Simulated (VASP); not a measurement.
**Quasiparticle energies of MoS2 in VASP**

Aim: the quasiparticle gap of MoS2, and what it costs to get it. The cell has space group P6_3/mmc. The start is a cell from a database of measured crystal structures.

Calculated with VASP 6.6.1; PBE, no spin polarisation; plane waves and PAW (Mo_sv_GW, S_GW), in the first sound run; inputs show where later runs differ.

Report form: the programs' logs are mostly left out.

The database entry behind the starting cell differs from later determinations by our own check (about 0.3 % long), so it need not match the best structure at ambient conditions.

### 1. Set-up

Symmetry: P6_3/mmc, No. 194, hexagonal system. The conventional cell has a = 3.169 Å, b = 3.169 Å, c = 12.324 Å, α = 90.00°, β = 90.00°, γ = 120.00°. Mo has 6 S at 2.41 Å nearest. Nearest to S lie 3 Mo at 2.41 Å. Farther neighbours and most contacts between anions are not listed.

Structure file:

```xyz
6
Lattice="3.1690 0.0000 0.0000 -1.5845 2.7444 0.0000 0.0000 0.0000 12.3240" Properties=species:S:1:pos:R:3 pbc="T T T"
Mo    0.0000    1.8296    3.0810
Mo    1.5845    0.9148    9.2430
S     0.0000    1.8296    7.6779
S     1.5845    0.9148    1.5159
S     0.0000    1.8296   10.8081
S     1.5845    0.9148    4.6461
```

### 2. Ground state

The orbitals come from a self-consistent PBE run with a tight EDIFF and a narrow smearing. KPOINTS_OPT adds the bands along a path, which shows whether the mesh holds the band edges.

Contents of INCAR:

```
SYSTEM = MoS2
PREC = Accurate
ENCUT = 370
EDIFF = 1E-08
NELM = 100
ISMEAR = 0
SIGMA = 0.01
LREAL = .FALSE.
ALGO = Normal
GGA = PE
NBANDS = 32
LASPH = .TRUE.
LORBIT = 11
LWAVE = .TRUE.
LCHARG = .FALSE.
KPAR = 8
```

Contents of POSCAR:

```
MoS2
1.0
    3.1690000000      0.0000000000      0.0000000000
   -1.5845000000      2.7444345046      0.0000000000
    0.0000000000      0.0000000000     12.3240000000
Mo S
2 4
Direct
    0.3333333333      0.6666666667      0.2500000000
    0.6666666667      0.3333333333      0.7500000000
    0.3333333333      0.6666666667      0.6230000000
    0.6666666667      0.3333333333      0.1230000000
    0.3333333333      0.6666666667      0.8770000000
    0.6666666667      0.3333333333      0.3770000000
```

Contents of KPOINTS:

```
Automatic mesh
0
Gamma
6 6 2
0 0 0
```

Contents of KPOINTS_OPT:

```
Line mode
12
Line-mode
Reciprocal
  0.00000000   0.00000000   0.00000000 GAMMA
  0.50000000   0.00000000   0.00000000 M

  0.50000000   0.00000000   0.00000000 M
  0.33333333   0.33333333   0.00000000 K

  0.33333333   0.33333333   0.00000000 K
  0.00000000   0.00000000   0.00000000 GAMMA

  0.00000000   0.00000000   0.00000000 GAMMA
  0.00000000   0.00000000   0.50000000 A

  0.00000000   0.00000000   0.50000000 A
  0.50000000   0.00000000   0.50000000 L

  0.50000000   0.00000000   0.50000000 L
  0.33333333   0.33333333   0.50000000 H

  0.33333333   0.33333333   0.50000000 H
  0.00000000   0.00000000   0.50000000 A

  0.50000000   0.00000000   0.50000000 L
  0.50000000   0.00000000   0.00000000 M

  0.33333333   0.33333333   0.00000000 K
  0.33333333   0.33333333   0.50000000 H
```

The projector-augmented-wave data sets are Mo_sv_GW and S_GW (PBE family, release 64).

On the command line:

```
mpirun -np 8 vasp_std
```

Run time: 35 s. Hardware: 8 MPI ranks of AMD EPYC 9R45, shared host; peak memory 1.7 GiB; 4.2 min of CPU time.

Numbers from this step:

```
free energy (TOTEN)               : -45.11 eV
Fermi energy                      : 7.532 eV
pressure                          : 1.961 GPa
least gap on mesh and path        : 0.8755 eV
least direct gap on mesh and path : 1.654 eV
```

The highest empty bands on the path are converged less tightly, to about 0.1 eV. Electronic bands along the path, in eV, zero at the valence-band top; v1 is the highest filled band, c1 the lowest empty one:

```tsv
point	v4	v3	v2	v1	c1	c2	c3	c4
Γ	-2.13	-1.19	-1.15	0.00	2.10	2.10	2.12	2.17
0.45 of the way	-2.22	-1.48	-1.37	-1.24	1.23	1.65	1.87	1.98
M	-1.73	-1.53	-1.40	-1.28	1.60	1.64	2.00	2.26
0.45 of the way	-2.74	-2.34	-1.11	-0.93	1.48	1.60	2.23	2.43
K	-2.70	-2.70	-0.77	-0.61	1.05	1.05	1.84	2.83
0.45 of the way	-1.83	-1.75	-1.49	-1.47	0.88	1.65	1.77	1.86
Γ	-2.13	-1.19	-1.15	0.00	2.10	2.10	2.12	2.13
0.55 of the way	-2.14	-1.90	-0.59	-0.08	2.10	2.10	2.11	2.12
A	-2.15	-2.15	-0.27	-0.27	2.10	2.10	2.11	2.21
0.55 of the way	-2.14	-2.14	-1.49	-1.49	1.57	1.57	1.64	1.64
L	-1.63	-1.63	-1.33	-1.33	1.62	1.62	2.14	2.14
0.45 of the way	-2.58	-2.58	-1.01	-1.01	1.54	1.54	2.29	2.29
H	-2.87	-2.87	-0.70	-0.70	1.05	1.05	2.30	2.30
0.55 of the way	-1.69	-1.69	-1.40	-1.40	1.26	1.26	1.79	1.79
A	-2.15	-2.15	-0.27	-0.27	2.10	2.10	2.11	2.17
jump to L	-1.63	-1.63	-1.33	-1.33	1.62	1.62	2.14	2.14
0.45 of the way	-1.70	-1.57	-1.37	-1.29	1.61	1.64	2.05	2.22
M	-1.73	-1.53	-1.40	-1.28	1.60	1.64	2.00	2.26
jump to K	-2.70	-2.70	-0.77	-0.61	1.05	1.05	1.84	2.83
0.45 of the way	-2.76	-2.76	-0.75	-0.63	1.05	1.05	1.95	2.71
H	-2.87	-2.87	-0.70	-0.70	1.05	1.05	2.30	2.30
```

Of the projections kept (Mo, S), the largest for each band there, as a share of the weight inside these atoms' spheres; weight between the spheres isn't counted:

```tsv
point	v4	v3	v2	v1	c1	c2	c3	c4
Γ	Mo 0.56	S 0.95	Mo 0.80	Mo 0.65	S 0.54	S 0.54	S 0.56	S 0.57
M	S 0.87	S 0.85	Mo 0.57	Mo 0.66	Mo 0.95	Mo 0.94	Mo 0.90	Mo 0.89
K	S 0.71	S 0.71	Mo 0.83	Mo 0.80	Mo 0.90	Mo 0.90	Mo 0.70	Mo 0.76
Γ	Mo 0.56	S 0.95	Mo 0.80	Mo 0.65	S 0.54	S 0.54	S 0.56	S 0.56
A	Mo 0.55	Mo 0.55	Mo 0.59	Mo 0.59	S 0.55	S 0.55	S 0.55	S 0.59
L	S 0.86	S 0.86	Mo 0.62	Mo 0.62	Mo 0.95	Mo 0.95	Mo 0.89	Mo 0.89
```

The cell has a gap of 0.876 eV on mesh and path. Spin-orbit coupling is left out, which can shift or reorder these edges.

### 3. Empty bands

The next step needs empty bands that the ground-state run didn't converge, so the Hamiltonian is diagonalised exactly for NBANDS bands, in a single step. LOPTICS writes the k-derivatives of the orbitals (WAVEDER), which give the long-wavelength limit of the screening.

Contents of INCAR:

```
SYSTEM = MoS2
PREC = Accurate
ENCUT = 370
ISMEAR = 0
SIGMA = 0.01
LREAL = .FALSE.
GGA = PE
NBANDS = 176
LASPH = .TRUE.
ALGO = Exact
NELM = 1
LWAVE = .TRUE.
LCHARG = .FALSE.
LOPTICS = .TRUE.
NEDOS = 1000
CSHIFT = 0.1
```

POSCAR is that of step 2.

KPOINTS is that of step 2.

On the command line:

```
mpirun -np 8 vasp_std
```

The job ended after 27 s (8 MPI ranks; peak memory 2 GiB).

The gap is read on the k-mesh alone, so it is an upper bound where the band edges lie off the mesh, and a coarse mesh can show a gap where there is none.

A gap read on the k-mesh alone can miss the band edges.

This step gave:

* gap on the k-mesh: 0.8848 eV
* least direct gap on the k-mesh: 1.654 eV

WAVECAR now holds 176 bands for 52 electrons. Its independent-particle dielectric tensor has xx, yy, zz = 16.6, 16.6, 10.0 on this mesh. It isn't tested for convergence in mesh or bands and lacks local fields, and at a small direct gap a coarse mesh makes it too large, which overscreens the GW step.

### 4. G0W0, ENCUTGW 80, bands in the sums 176

This step: G0W0 on PBE, no spin polarisation; plane waves and PAW (Mo_sv_GW, S_GW) (VASP 6.6.1).

One pass of GW corrects the levels to first order, with G and W from the starting orbitals.

Contents of INCAR:

```
SYSTEM = MoS2
PREC = Accurate
ENCUT = 370
ISMEAR = 0
SIGMA = 0.01
LREAL = .FALSE.
GGA = PE
NBANDS = 176
LASPH = .TRUE.
ALGO = EVGW0
NELMGW = 1
ENCUTGW = 80
NOMEGA = 48
PRECFOCK = Fast
NBANDSGW = 40
LWAVE = .FALSE.
LCHARG = .FALSE.
```

POSCAR is that of step 3.

KPOINTS is that of step 3.

On the command line:

```
mpirun -np 8 vasp_std
```

Wall time 7 min (8 MPI ranks); peak memory 2.1 GiB; 51 min of CPU time.

Numbers from this step:

```yaml
quasiparticle_gap_on_the_mesh: 1.310 eV
smallest_direct_quasiparticle_gap_on_the_mesh: 2.224 eV
gap_of_the_starting_orbitals_on_the_mesh: 0.8848 eV
```

GW takes the gap from 0.885 to 1.310 eV. Spin-orbit coupling is left out. The value holds for 176 bands, ENCUTGW = 80 eV and this mesh, and isn't shown to be converged in them. VASP warns that the automatic setting of its frequency mesh failed and advises more k points, so the value is in doubt.

### 5. Empty bands

This step: PBE, no spin polarisation; plane waves and PAW (Mo_sv_GW, S_GW) (VASP 6.6.1).

The empty bands are made again, for the run that follows.

Contents of INCAR:

```
SYSTEM = MoS2
PREC = Accurate
ENCUT = 370
ISMEAR = 0
SIGMA = 0.01
LREAL = .FALSE.
GGA = PE
NBANDS = 288
LASPH = .TRUE.
ALGO = Exact
NELM = 1
LWAVE = .TRUE.
LCHARG = .FALSE.
LOPTICS = .TRUE.
NEDOS = 1000
CSHIFT = 0.1
```

POSCAR is that of step 4.

KPOINTS is that of step 4.

On the command line:

```
mpirun -np 8 vasp_std
```

Elapsed: 29 s, on 8 MPI ranks; peak memory 2.1 GiB.

WAVECAR now holds 288 bands for 52 electrons.

### 6. G0W0, ENCUTGW 110, bands in the sums 288

This step: G0W0 on PBE, no spin polarisation; plane waves and PAW (Mo_sv_GW, S_GW) (VASP 6.6.1).

ENCUTGW rises to 110 eV and the bands with it, to about the number of plane waves under that cutoff.

Contents of INCAR:

```
SYSTEM = MoS2
PREC = Accurate
ENCUT = 370
ISMEAR = 0
SIGMA = 0.01
LREAL = .FALSE.
GGA = PE
NBANDS = 288
LASPH = .TRUE.
ALGO = EVGW0
NELMGW = 1
ENCUTGW = 110
NOMEGA = 48
PRECFOCK = Fast
NBANDSGW = 40
LWAVE = .FALSE.
LCHARG = .FALSE.
```

POSCAR is that of step 5.

KPOINTS is that of step 5.

On the command line:

```
mpirun -np 8 vasp_std
```

It took 11 min on 8 MPI ranks; peak memory 2.9 GiB; 82 min of CPU time.

The gap is now 1.343 eV, +33 meV against the GW run before. Spin-orbit coupling is left out. VASP warns that the automatic setting of its frequency mesh failed and advises more k points, so the value is in doubt.

### 7. Empty bands

This step: PBE, no spin polarisation; plane waves and PAW (Mo_sv_GW, S_GW) (VASP 6.6.1).

Contents of INCAR:

```
SYSTEM = MoS2
PREC = Accurate
ENCUT = 370
ISMEAR = 0
SIGMA = 0.01
LREAL = .FALSE.
GGA = PE
NBANDS = 408
LASPH = .TRUE.
ALGO = Exact
NELM = 1
LWAVE = .TRUE.
LCHARG = .FALSE.
LOPTICS = .TRUE.
NEDOS = 1000
CSHIFT = 0.1
```

POSCAR is that of step 6.

KPOINTS is that of step 6.

On the command line:

```
mpirun -np 8 vasp_std
```

It took 25 s on 8 MPI ranks; peak memory 2.2 GiB; 3.2 min of CPU time.

WAVECAR now holds 408 bands for 52 electrons.

### 8. G0W0, ENCUTGW 140, bands in the sums 408

This step: G0W0 on PBE, no spin polarisation; plane waves and PAW (Mo_sv_GW, S_GW) (VASP 6.6.1).

ENCUTGW rises to 140 eV and the bands with it, to about the number of plane waves under that cutoff.

Contents of INCAR:

```
SYSTEM = MoS2
PREC = Accurate
ENCUT = 370
ISMEAR = 0
SIGMA = 0.01
LREAL = .FALSE.
GGA = PE
NBANDS = 408
LASPH = .TRUE.
ALGO = EVGW0
NELMGW = 1
ENCUTGW = 140
NOMEGA = 48
PRECFOCK = Fast
NBANDSGW = 40
LWAVE = .FALSE.
LCHARG = .FALSE.
```

POSCAR is that of step 7.

KPOINTS is that of step 7.

On the command line:

```
mpirun -np 8 vasp_std
```

The job ended after 17 min (8 MPI ranks; peak memory 4 GiB; 2.1 h of CPU time).

The gap is now 1.364 eV, +21 meV against the GW run before. Spin-orbit coupling is left out. VASP warns that the automatic setting of its frequency mesh failed and advises more k points, so the value is in doubt.

### 9. Too few empty bands

This step: PBE, no spin polarisation; plane waves and PAW (Mo_sv_GW, S_GW) (VASP 6.6.1).

ALGO = Exact makes the empty bands from the converged ground state in one step. LOPTICS writes the k-derivatives of the orbitals (WAVEDER), which give the long-wavelength limit of the screening.

Contents of INCAR:

```
SYSTEM = MoS2
PREC = Accurate
ENCUT = 370
ISMEAR = 0
SIGMA = 0.01
LREAL = .FALSE.
GGA = PE
NBANDS = 40
LASPH = .TRUE.
ALGO = Exact
NELM = 1
LWAVE = .TRUE.
LCHARG = .FALSE.
LOPTICS = .TRUE.
NEDOS = 1000
CSHIFT = 0.1
```

POSCAR is that of step 8.

KPOINTS is that of step 8.

On the command line:

```
mpirun -np 8 vasp_std
```

Wall time 26 s (8 MPI ranks); peak memory 1.9 GiB.

WAVECAR now holds 40 bands for 52 electrons.

### 10. G0W0, one more run, ENCUTGW 140, bands in the sums 40

This step: G0W0 on PBE, no spin polarisation; plane waves and PAW (Mo_sv_GW, S_GW) (VASP 6.6.1).

This run repeats the step with a slip in the input.

Contents of INCAR:

```
SYSTEM = MoS2
PREC = Accurate
ENCUT = 370
ISMEAR = 0
SIGMA = 0.01
LREAL = .FALSE.
GGA = PE
NBANDS = 40
LASPH = .TRUE.
ALGO = EVGW0
NELMGW = 1
ENCUTGW = 140
NOMEGA = 48
PRECFOCK = Fast
NBANDSGW = 40
LWAVE = .FALSE.
LCHARG = .FALSE.
```

POSCAR is that of step 9.

KPOINTS is that of step 9.

On the command line:

```
mpirun -np 8 vasp_std
```

Elapsed: 3 min, on 8 MPI ranks; peak memory 2.8 GiB; 22 min of CPU time.

The run converged, but on settings that are not sound, so its numbers are not to be trusted.

The fault in the input: too few bands. GW and response sums need hundreds of empty bands, so NBANDS has to follow the run without the slip.

### 11. Summary

This step: GW series: G0W0 on PBE; plane waves and PAW (VASP 6.6.1).

No new run; the numbers come from the runs before.

This step gave:

| Property | Result |
| --- | --- |
| gap extrapolated to a complete basis | 1.403 eV |
| direct gap extrapolated to a complete basis | 2.208 eV |

Cost is wall time times ranks on a shared host, with the step that makes the empty bands. GW runs:

```tsv
level	bands	ENCUTGW (eV)	NOMEGA	k mesh	starting gap (eV)	quasiparticle gap (eV)	direct gap (eV)	cost (core minutes)
G0W0	176	80	48	6x6x2	0.8848	1.31	2.224	59.36
G0W0	288	110	48	6x6x2	0.8848	1.343	2.214	92.16
G0W0	408	140	48	6x6x2	0.8848	1.364	2.217	139.4
```

### 12. Summary of results

```yaml
g0w0_on_pbe_408_bands_encutgw_140_ev_nomega_48_mesh_6x6x2: 0.885 → 1.364 eV
g0w0_on_pbe_176_bands_encutgw_80_ev_nomega_48_mesh_6x6x2: 0.885 → 1.310 eV
gap_at_a_complete_basis_linear_in_encutgw_minus_3_over_2: 1.40 eV
```

**Reading.** G0W0 gives a quasiparticle gap of 1.364 eV on the mesh, 0.48 eV over the PBE gap on the same mesh. On mesh and path the starting valence top lies at Γ and the conduction bottom at (0.182, 0.182, 0), so the starting gap is indirect. At the starting level the gap on the GW mesh lies within 20 meV of that on the path. The steps of the series move the gap by +33, +21 meV; the last costs 1.5 times the one before. The last step lies within a tolerance of 30 meV, picked for this account, and the last two together move the gap by +54 meV. Extrapolated from the last three points to a complete basis, the gap is 1.40 eV, +39 meV from the dearest run. The three points are fitted by a line in ENCUTGW^-3/2; a bend in them isn't tested. The extrapolation removes the error of the response basis alone, at this mesh, ENCUT and data set. Spin-orbit coupling is left out; with Mo in the cell it can split or shift band edges, by an amount that depends on which atoms form them and isn't tested here. VASP warned that the automatic setting of its frequency mesh failed, and advised more k points, in all GW runs. Those values are in doubt. Not tabulated here, as repeats of values shown or as unfit to read for their mesh, reference level or band range: eps2 curves (empty bands); eps1 curves and static values (empty bands); gaps (empty bands, too few empty bands). The run with too few bands isn't used: the sums over empty states are cut short. It gave 1.455 eV for the quasiparticle gap on the mesh, against 1.364 eV in the run without the slip that is nearest to it in settings (INCAR differs in NBANDS).

### Rerun on a finer frequency grid

Before these numbers are used, one warning in the log of the run of step 4 needs an answer:

```text
 -----------------------------------------------------------------------------
|                                                                             |
|           W    W    AA    RRRRR   N    N  II  N    N   GGGG   !!!           |
|           W    W   A  A   R    R  NN   N  II  NN   N  G    G  !!!           |
|           W    W  A    A  R    R  N N  N  II  N N  N  G       !!!           |
|           W WW W  AAAAAA  RRRRR   N  N N  II  N  N N  G  GGG   !            |
|           WW  WW  A    A  R   R   N   NN  II  N   NN  G    G                |
|           W    W  A    A  R    R  N    N  II  N    N   GGGG   !!!           |
|                                                                             |
|     Automatic setting of frequency mesh for GW failed. Frequency mesh       |
|     properly not suitable for determining QP energies. Consider             |
|     increasing number of kpoints.                                           |
|                                                                             |
 -----------------------------------------------------------------------------
```

With NOMEGA = 48 and the range left to VASP, the grid reaches 388 eV, and near 10 eV its points lie 0.79 eV apart. Its first step, 0.93 eV, is too large beside a starting gap of 0.88 eV. The warning suggests more k points, but the grid itself can be refined on the same mesh. Unless CSHIFT is set, fewer frequencies also mean a wider broadening of the response, and a wide broadening shifts the quasiparticle levels.

The cure is more frequencies, with the end of the grid's dense part (OMEGAMAX) set by hand. CSHIFT is fixed as well, or the broadening would change with every grid. After a fresh ground state and empty bands, the GW step runs with these changes:

```diff
-NOMEGA = 48
+NOMEGA = 384
+MAXMEM = 1400
+OMEGAMAX = 30
+CSHIFT = 0.2
```

MAXMEM only caps each rank's memory. Started by `mpirun -np 16 vasp_std`, it gives these band edges in OUTCAR:

```text
 k-point   1 :       0.0000    0.0000    0.0000
  band No.  KS-energies  QP-energies   sigma(KS)   V_xc(KS)     V^pw_x(r,r')   Z            occupation Imag(sigma)
    ...
     26       7.4643       7.7720     -15.8659     -16.2793     -16.8302       0.7440       2.0000       0.0208
    ...
 k-point   5 :       0.1667    0.1667    0.0000
  band No.  KS-energies  QP-energies   sigma(KS)   V_xc(KS)     V^pw_x(r,r')   Z            occupation Imag(sigma)
    ...
     27       8.3491       8.9499     -14.2192     -15.0178     -10.8216       0.7522       0.0000      -0.0349
```

All runs of the test:

| run | NOMEGA | OMEGAMAX (eV) | CSHIFT (eV) | spacing near 10 eV (eV) | grid warning | gap (eV) | wall time |
| --- | --- | --- | --- | --- | --- | --- | --- |
| first run | 48 | default | default | 0.79 | yes | 1.310 | 7 min |
| the same again | 48 | default | default | 0.79 | yes | 1.310 | 5.3 min |
| test | 192 | 30 | 0.4 | 0.31 | no | 1.190 | 5.5 min |
| test | 192 | 30 | 0.2 | 0.31 | no | 1.178 | 6.9 min |
| rerun | 384 | 30 | 0.2 | 0.15 | no | 1.178 | 7.4 min |

Doubling the grid from 192 to 384 points moves the gap by under 1 meV, and the warning is gone. Halving the broadening from 0.4 to 0.2 eV moves it by 12 meV. So the frequency integration is now good to about 0.02 eV. The first run was on 8 MPI ranks of AMD EPYC 9R45 (Zen 5), shared host. The new runs used another build of VASP 6.6.1, on 16 MPI ranks of AMD EPYC (Zen 4) in a virtual machine, shared host.

Each of these GW runs was repeated in this way:

| run | first gap (eV) | rerun (eV) | change (eV) | direct gap (eV) | NOMEGA | last doubling (eV) | wall time, on various hosts |
| --- | --- | --- | --- | --- | --- | --- | --- |
| G0W0 on PBE, 176 bands, ENCUTGW 80 eV (step 4) | 1.310 | 1.178 | -0.132 | 2.224 → 2.097 | 48 → 384 | 0.000 | 7 min (8 ranks) → 7.4 min (16 ranks) |
| G0W0 on PBE, 288 bands, ENCUTGW 110 eV (step 6) | 1.343 | 1.211 | -0.131 | 2.214 → 2.087 | 48 → 384 | 0.000 | 11 min (8 ranks) → 18 min (16 ranks) |
| G0W0 on PBE, 408 bands, ENCUTGW 140 eV (step 8) | 1.364 | 1.233 | -0.131 | 2.217 → 2.090 | 48 → 384 | 0.000 | 17 min (8 ranks) → 18 min (12 ranks) |
| G0W0 on PBE, 40 bands, ENCUTGW 140 eV | 1.455 | 1.303 | -0.152 | 2.401 → 2.241 | 48 → 768 | 0.000 | 3 min (8 ranks) → 13 min (10 ranks) |

The coarse grids put every gap too high, by 0.13 to 0.15 eV. The reruns' values replace them. Differences between these gaps change by up to 0.022 eV. The gap extrapolated in ENCUTGW^(-3/2) (from 3 runs) becomes 1.273 eV in place of 1.403 eV. Anything else that rests on VASP's first quasiparticle levels still carries the first grid's error. Convergence in the bands, the response cutoff and the k mesh is a separate matter, which this test doesn't settle.

[Lines on the potential files, build, host, timing and source positions are cut from VASP's logs without a mark.]

[Logs are printed without paths, hosts, clocks, repeated set-up lines and the standing remarks that a program may print on its own settings, such as how far it seeks lower states.]

[Hosts, paths, dates, database ids (printed as entryN), source tags and the programs' standing remarks are cut or masked in the printed files.]

[Pressures printed for these runs are not shown converged in the cutoff: they can be off by several GPa and have the wrong sign.]

[In band tables of VASP the shares of atoms and orbitals are scaled to a sum of 1 inside the atoms' spheres.]
